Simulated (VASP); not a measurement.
# GaP (F-43m) in VASP: dielectric tensor with r2SCAN

Aim: the dielectric tensor of GaP with r2SCAN.

Program: VASP 6.6.1. These are calculated values, not measurements. Logs are shortened: lines on timing, memory, paths and dates and some standing lists are left out, and cuts for length are marked.

**Measured values to compare with.**

From “Stacking defects in GaP nanowires: Electronic structure and optical properties”, 2018, arxiv:1810.01194, for a bulk crystal of GaP at 10 K: band gap 2.34 eV (indirect).

The results are compared with them further down.

### 1 The structure

The structure is cubic, space group F-43m (No. 216). Conventional cell: a = 5.437 Å, b = 5.437 Å, c = 5.437 Å, α = 90.00°, β = 90.00°, γ = 90.00°. Ga (site symmetry -43m) is surrounded by 4 P at 2.35 Å. P (site symmetry -43m) has 4 Ga at 2.35 Å as nearest neighbours.

The cell is a database's computed one.

### 2 Dielectric tensor, r2SCAN

Contents of INCAR:

```
PREC = Accurate
ENCUT = 520
EDIFF = 1E-8
ISMEAR = 0
SIGMA = 0.02
LREAL = False
LASPH = True
NELM = 80
ALGO = Normal
ISIF = 2
LWAVE = False
LCHARG = False
METAGGA = R2SCAN
LMIXTAU = True
LCALCEPS = True
```

Contents of KPOINTS:

```
Automatic mesh
0
Gamma
  8 8 8
```

Contents of POSCAR:

```
GaP
1.0
    0.0000000000      2.7183900000      2.7183900000
    2.7183900000      0.0000000000      2.7183900000
    2.7183900000      2.7183900000      0.0000000000
Ga P
1 1
Direct
    0.0000000000      0.0000000000      0.0000000000
    0.7500000000      0.7500000000      0.7500000000
```

Potentials or basis: VASP PAW PBE potentials, release 64 (Ga_d, P).

Launch:

```
cat potpaw_PBE.64/Ga_d/POTCAR potpaw_PBE.64/P/POTCAR > POTCAR
mpirun -np 1 vasp_std > vasp.out
```

OUTCAR:

```text
PREC = Accurate
   ENCUT = 520
   EDIFF = 1E-8
   ISMEAR = 0
   LREAL = False
   LASPH = True
   NELM = 80
   ISIF = 2
   METAGGA = R2SCAN

 ion  position               nearest neighbor table
   1  0.000  0.000  0.000-   2 2.35   2 2.35   2 2.35   2 2.35
   2  0.750  0.750  0.750-   1 2.35   1 2.35   1 2.35   1 2.35

  LATTYP: Found a face centered cubic cell.
 ALAT       =     5.4367800000

  Lattice vectors:

 A1 = (   0.0000000000,   2.7183900000,   2.7183900000)
 A2 = (   2.7183900000,   0.0000000000,   2.7183900000)
 A3 = (   2.7183900000,   2.7183900000,   0.0000000000)

Analysis of symmetry for initial positions (statically):
=====================================================================
 Subroutine PRICEL returns:
 Original cell was already a primitive cell.

 Routine SETGRP: Setting up the symmetry group for a
 face centered cubic supercell.

 Subroutine GETGRP returns: Found 24 space group operations
 (whereof 24 operations were pure point group operations)
 out of a pool of 48 trial point group operations.

The static configuration has the point symmetry T_d .

Analysis of symmetry for dynamics (positions and initial velocities):
=====================================================================
 Subroutine PRICEL returns:
 Original cell was already a primitive cell.

 Routine SETGRP: Setting up the symmetry group for a
 face centered cubic supercell.

 Subroutine GETGRP returns: Found 24 space group operations
 (whereof 24 operations were pure point group operations)
 out of a pool of 48 trial point group operations.

The dynamic configuration has the point symmetry T_d .

 Subroutine INISYM returns: Found 24 space group operations
 (whereof 24 operations are pure point group operations),
 and found     1 'primitive' translations

----------------------------------------------------------------------------------------

                                     Primitive cell

  volume of cell :      40.1759

  direct lattice vectors                    reciprocal lattice vectors
     0.000000000  2.718390000  2.718390000    -0.183932401  0.183932401  0.183932401
     2.718390000  0.000000000  2.718390000     0.183932401 -0.183932401  0.183932401
     2.718390000  2.718390000  0.000000000     0.183932401  0.183932401 -0.183932401

  length of vectors
     3.844384006  3.844384006  3.844384006     0.318580264  0.318580264  0.318580264

  position of ions in fractional coordinates (direct lattice)
     0.000000000  0.000000000  0.000000000
     0.750000000  0.750000000  0.750000000

  ion indices of the primitive-cell ions
   primitive index   ion index
                 1           1
                 2           2

----------------------------------------------------------------------------------------

 KPOINTS: Automatic mesh

Automatic generation of k-mesh.
 Grid dimensions read from file:
 generate k-points for:    8    8    8

 Generating k-lattice:

  Cartesian coordinates                     Fractional coordinates (reciprocal lattice)
    -0.022991550  0.022991550  0.022991550     0.125000000  0.000000000  0.000000000
     0.022991550 -0.022991550  0.022991550     0.000000000  0.125000000  0.000000000
     0.022991550  0.022991550 -0.022991550     0.000000000  0.000000000  0.125000000

  Length of vectors
     0.039822533  0.039822533  0.039822533

  Shift w.r.t. Gamma in fractional coordinates (k-lattice)
     0.000000000  0.000000000  0.000000000

 Subroutine IBZKPT returns following result:
 ===========================================

 Found     29 irreducible k-points:

 Following reciprocal coordinates:
            Coordinates               Weight
  0.000000  0.000000  0.000000      1.000000
[... 34 lines left out ...]
   ISTART =      0    job   : 0-new  1-cont  2-samecut
   ICHARG =      2    charge: 1-file 2-atom 10-const
   ISPIN  =      1    spin polarized calculation?
   LNONCOLLINEAR =      F non collinear calculations
   LSORBIT =      F    spin-orbit coupling
   LASPH  =      T    aspherical Exc in radial PAW
   ENCUT  =  520.0 eV  38.22 Ry    6.18 a.u.   7.15  7.15  7.15*2*pi/ulx,y,z
   NELM   =     80;   NELMIN=  2; NELMDL= -5     # of ELM steps
   EDIFF  = 0.1E-07   stopping-criterion for ELM
   LREAL  =      F    real-space projection
   EDIFFG = 0.1E-06   stopping-criterion for IOM
   NSW    =      0    number of steps for IOM
   IBRION =     -1    ionic relax: 0-MD 1-quasi-New 2-CG
   NFREE  =      0    steps in history (QN), initial steepest desc. (CG)
   ISIF   =      2    stress and relaxation
   ISYM   =      2    0-nonsym 1-usesym 2-fastsym
   POTIM  = 0.5000    time-step for ionic-motion
   TEBEG  =    0.0;   TEEND  =   0.0 temperature during run
   PSTRESS=    0.0 pullay stress
   NELECT =      18.0000    total number of electrons
   NUPDOWN=      -1.0000    fix difference up-down
   EMIN   =  10.00;   EMAX   =-10.00  energy-range for DOS
   EFERMI =   0.00;   METHOD = LEGACY
   ISMEAR =     0;   SIGMA  =   0.02  broadening in eV -4-tet -1-fermi 0-gaus
   EFERMI_NEDOS =   21; number of points for ismear=-14 and -15
   IALGO  =     38    algorithm
   IMIX   =      4    mixing-type and parameters
     AMIX     =   0.40;   BMIX     =  1.00
     AMIX_MAG =   1.60;   BMIX_MAG =  1.00
  volume/ion in A,a.u.               =      20.09       135.56
  Fermi-wavevector in a.u.,A,eV,Ry     =   1.252691  2.367242 21.350730  1.569234
  Thomas-Fermi vector in A             =   2.386579
   LORBIT       =      0    0 simple, 1 ext, 2 COOP (PROOUT), +10 PAW based schemes
   METAGGA = R2SCAN    functional components
   LHFCALC =     F    Hartree Fock is set to
   AEXX    =    0.0000 exact exchange contribution
   IVDW    =     0    specifies the selected vdW correction
   LEPSILON=     F    determine dielectric tensor
   LRPA    =     F    only Hartree local field effects (RPA)
   LRPA       =     F
 non-spin polarized calculation
 Gauss-broadening in eV      SIGMA  =   0.02
  energy-cutoff  :      520.00
  volume of cell :       40.18
 maximum number of plane-waves:      1106
 NGX is ok and might be reduce to    30
   NGX = 15   NGY = 15   NGZ = 15

 Total electronic dipole moment: p[elc]=(    -0.00783    -0.00783    -0.00783 ) |e| Angst

 number of electron      17.9999987 magnetization

 Free energy of the ion-electron system (eV)
  ---------------------------------------------------
  ext. energy  EPLUGINS =         0.00000000
  ---------------------------------------------------
  free energy    TOTEN  =       -21.46250194 eV

  energy without entropy =      -21.46250194  energy(sigma->0) =      -21.46250194

 E-fermi :   4.6381     XC(G=0): -10.5859

 val. band max:        4.5403857941   @ k =   0.0000   0.0000   0.0000
 cond. band min:   10000.0000000000   @ k =   0.0000   0.0000   0.0000
 fundamental gap:   9995.4596142059
 Fermi energy:         4.6381406371

 k-point     1 :       0.0000    0.0000    0.0000
  band No.  band energies     occupation
      1     -10.4624      2.00000
      2     -10.4618      2.00000
      3     -10.4611      2.00000
      4     -10.3456      2.00000
      5     -10.3456      2.00000
      6      -8.5405      2.00000
      7       4.5401      2.00000
      8       4.5404      2.00000
      9       4.5404      2.00000
     10   10000.0000      0.00000
     11   10000.0000      0.00000
     12   10000.0000      0.00000
     13   10000.0000      0.00000
[... 354 lines left out ...]
  band No.  band energies     occupation
      1     -10.5650      2.00000
      2     -10.4264      2.00000
      3     -10.4143      2.00000
      4     -10.3511      2.00000
      5     -10.3377      2.00000
      6      -5.9255      2.00000
      7      -2.1128      2.00000
      8       1.2233      2.00000
      9       2.5090      2.00000
     10   10000.0000      0.00000
     11   10000.0000      0.00000
     12   10000.0000      0.00000
     13   10000.0000      0.00000

 [... further k-points ...]

------------------------ aborting loop because EDIFF is reached ----------------------------------------

            Ionic dipole moment: p[ion]=(    -6.79597    -6.79597    -6.79597 ) |e| Angst

 Total electronic dipole moment: p[elc]=(    -0.00782    -0.00782     0.01031 ) |e| Angst

 MACROSCOPIC STATIC DIELECTRIC TENSOR (including local field effects)
 ------------------------------------------------------
           9.170209     0.000000     0.000000
           0.000000     9.170209     0.000000
           0.000000     0.000000     9.170209
 ------------------------------------------------------

 PIEZOELECTRIC TENSOR (including local field effects) (e Angst)
          XX          YY          ZZ          XY          YZ          ZX
  --------------------------------------------------------------------------------
  x     0.00000     0.00000     0.00000     0.00000     1.97825     0.00000
  y     0.00000     0.00000     0.00000    -0.00000     0.00000     1.97825
  z     0.00000     0.00000     0.00000     1.97825     0.00000     0.00000

 PIEZOELECTRIC TENSOR (including local field effects) (C/m^2)
          XX          YY          ZZ          XY          YZ          ZX
  --------------------------------------------------------------------------------
  x     0.00000     0.00000     0.00000     0.00000     0.78891     0.00000
  y     0.00000     0.00000     0.00000    -0.00000     0.00000     0.78891
  z     0.00000     0.00000     0.00000     0.78891     0.00000     0.00000

 BORN EFFECTIVE CHARGES (including local field effects) (in |e|, cummulative output)
 ---------------------------------------------------------------------------------
 ion    1
    1     2.15409     0.00000     0.00000
    2     0.00000     2.15409    -0.00000
    3     0.00000     0.00000     2.15409
 ion    2
    1    -2.15409     0.00000     0.00000
    2     0.00000    -2.15409     0.00000
    3     0.00000     0.00000    -2.15409

  FORCE on cell =-STRESS in cart. coord.  units (eV):
  Direction    XX          YY          ZZ          XY          YZ          ZX
  --------------------------------------------------------------------------------------
  -------------------------------------------------------------------------------------
  Total        0.1655618      0.1655618      0.1655618     -0.0000000      0.0000000     -0.0000000
  in kB        6.6024531      6.6024531      6.6024531     -0.0000000      0.0000000     -0.0000000
  external PRESSURE =       6.6024531 kB  Pullay stress =       0.0000000 kB

 VOLUME and BASIS-vectors are now :
 -----------------------------------------------------------------------------
  energy-cutoff  :      520.00
  volume of cell :       40.18
      direct lattice vectors                 reciprocal lattice vectors
     0.000000000  2.718390000  2.718390000    -0.183932401  0.183932401  0.183932401
     2.718390000  0.000000000  2.718390000     0.183932401 -0.183932401  0.183932401
     2.718390000  2.718390000  0.000000000     0.183932401  0.183932401 -0.183932401

 POSITION                                       TOTAL-FORCE (eV/Angst)
 -----------------------------------------------------------------------------------
      0.00000      0.00000      0.00000         0.000000     -0.000000     -0.000000
      4.07759      4.07759      4.07759        -0.000000      0.000000      0.000000
 -----------------------------------------------------------------------------------
    total drift:                               -0.000011     -0.000011     -0.000011

  FREE ENERGIE OF THE ION-ELECTRON SYSTEM (eV)
  ---------------------------------------------------
  free  energy   TOTEN  =       -21.4625019444 eV

  energy  without entropy=      -21.4625019444  energy(sigma->0) =      -21.46250194
```

It took 50 min on 1 thread of AMD EPYC 9R45 (Zen 5), shared host; peak memory 0.44 GiB.

What came out:

| Item | Value |
| --- | --- |
| Band gap on the k mesh | 1.89 eV, indirect (least direct gap 2.41 eV) |
| Electronic dielectric tensor (diagonal) | 9.17 |
| Born charges (mean of the diagonal) | Ga +2.15; P -2.15 e |

Levels at points of the mesh, in eV from the valence-band top:
| k point | band 5 | band 6 | band 7 | band 8 | band 9 | band 10 | band 11 | band 12 | band 13 |
| --- | --- | --- | --- | --- | --- | --- | --- | --- | --- |
| (0.00, 0.00, 0.00) | -14.89 | -13.08 | 0.00 | 0.00 | 0.00 | 2.41 | 4.19 | 4.19 | 4.19 |
| (0.50, 0.00, 0.00) | -14.88 | -10.89 | -6.89 | -1.18 | -1.18 | 2.06 | 5.05 | 5.05 | 8.85 |
| (0.50, 0.50, 0.00) | -14.86 | -9.95 | -6.99 | -2.83 | -2.83 | 1.90 | 2.10 | 11.41 | 11.41 |

Electronic dielectric tensor:
```
9.17 0.00 0.00
0.00 9.17 0.00
0.00 0.00 9.17
```

Born effective charge tensors (e):
atom 1, Ga
```
2.15 0.00 0.00
0.00 2.15 0.00
0.00 0.00 2.15
```
atom 2, P
```
-2.15  0.00  0.00
 0.00 -2.15  0.00
 0.00  0.00 -2.15
```

Dipole moments of the cell (e·Å, modulo the quantum; the electronic one includes what the last applied field induces): ionic -6.796, -6.796, -6.796; electronic -0.008, -0.008, 0.010

Caveat: the PAW data sets were made with another functional, which shifts forces and pressure a little.

### 3 How close it comes

Step 2. A measured gap of GaP is 2.34 eV (indirect; 10 K; quoted in “Stacking defects in GaP nanowires: Electronic structure and optical properties”, 2018, arxiv:1810.01194); the calculated 1.89 eV misses it by -0.45 eV. Spin-orbit coupling on Ga is left out. The value is that of r2SCAN on a finite k mesh, which can miss the band edges, without temperature or zero-point motion. The cell is a database's relaxed one, not the measured one, which moves gaps too.

Where the log of VASP gives a gap of about 10000 eV, its empty bands hold a placeholder energy. The results here don't use that gap.

A closer look at the VASP input:

There is a warning in the output of the VASP run above:

```
One or more components of EFIELD_PEAD are too large for comfort. In
all probability, you are too near to the onset of Zener tunneling.
Possible SOLUTIONS:
) Choose a smaller electric field.
) Use a less dense grid of k-points.
```

The finite field is too strong for this gap and k mesh. Near the onset of Zener tunnelling the polarised state is no longer stable, and the response needn't be linear. A weaker field also needs a tight EDIFF, as the signal shrinks with it.

The run was repeated with this line in the INCAR, all else as before:

```
EFIELD_PEAD = 0.002 0.002 0.002
```

The warning no longer appears.

|  | first run | second run |
| --- | --- | --- |
| electronic dielectric constant, mean of the diagonal | 9.17 | 9.18 |
| largest Born charge in size, mean of the diagonal (e) | 2.15 | 2.20 |

With the change the largest Born charge rises by 0.05 e. The weaker field's signal is nearer the noise of the electronic convergence, so the difference is a guide to the uncertainty rather than a correction.

Both runs used VASP 6.6.1, the later one in a build with local bug fixes that don't change this comparison. The second took 19 min on one core of an Intel Xeon 6975P-C, on a shared host.
